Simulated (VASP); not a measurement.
Here is a VASP 6.6.1 calculation.

INCAR

```
PREC = Accurate ; ENCUT = 520
EDIFF = 1E-8 ; ISMEAR = 0
SIGMA = 0.01 ; LREAL = F
LASPH = T ; NELM = 60
ALGO = Normal ; ISIF = 2
LWAVE = F ; LCHARG = F
METAGGA = R2SCAN ; LMIXTAU = T
LCALCEPS = T
```

KPOINTS

```
regular mesh
0
Gamma
  8 8 8
```

The input POSCAR:

```
BP
1.0
    0.0000000000      2.2456325122      2.2456325122
    2.2456325122      0.0000000000      2.2456325122
    2.2456325122      2.2456325122      0.0000000000
B P
1 1
Direct
    0.0000000000      0.0000000000      0.0000000000
    0.2500000000      0.2500000000      0.2500000000
```

Potentials or basis: VASP PAW PBE potentials, release 64 (B, P).

Run with:

```bash
$ cat potpaw_PBE.64/B/POTCAR potpaw_PBE.64/P/POTCAR > POTCAR
$ mpirun -np 1 vasp_std > vasp.out
```

(1) What does it give for the electronic dielectric tensor (diagonal)?

(2) Estimate the Born charges (mean of the diagonal).

(3) What does it give for the band gap on the k mesh?

Answers

(1) 8.62.

(2) B -0.54; P +0.54 e.

(3) 1.44 eV, indirect (least direct gap 3.69 eV).

Caveat: the cell differs from its parent crystal (strain -1.0%).

Timing: the VASP run behind this (2 atoms in its input) took 6 min of wall time on one MPI rank of Intel Xeon 6975P-C (Granite Rapids). The host was shared, so the time is rough.

Checking the settings:

There is a warning in the output of the VASP run above:

```
One or more components of EFIELD_PEAD are too large for comfort. In
all probability, you are too near to the onset of Zener tunneling.
Possible SOLUTIONS:
) Choose a smaller electric field.
) Use a less dense grid of k-points.
```

The finite field is too strong for this gap and k mesh. Near the onset of Zener tunnelling the polarised state is no longer stable, and the response needn't be linear. A weaker field also needs a tight EDIFF, as the signal shrinks with it.

So the calculation was run again with this line in the INCAR, all else as before:

```
EFIELD_PEAD = 0.002 0.002 0.002
```

The warning no longer appears.

|  | first run | second run |
| --- | --- | --- |
| electronic dielectric constant, mean of the diagonal | 8.62 | 8.53 |

With the change the dielectric constant falls by 0.09 (1.0 %). The weaker field's signal is nearer the noise of the electronic convergence, so the difference is a guide to the uncertainty rather than a correction.

Both runs used VASP 6.6.1, the later one in a build with local bug fixes that don't change this comparison. The second took 5.4 min on one core of an Intel Xeon 6975P-C, on a shared host.
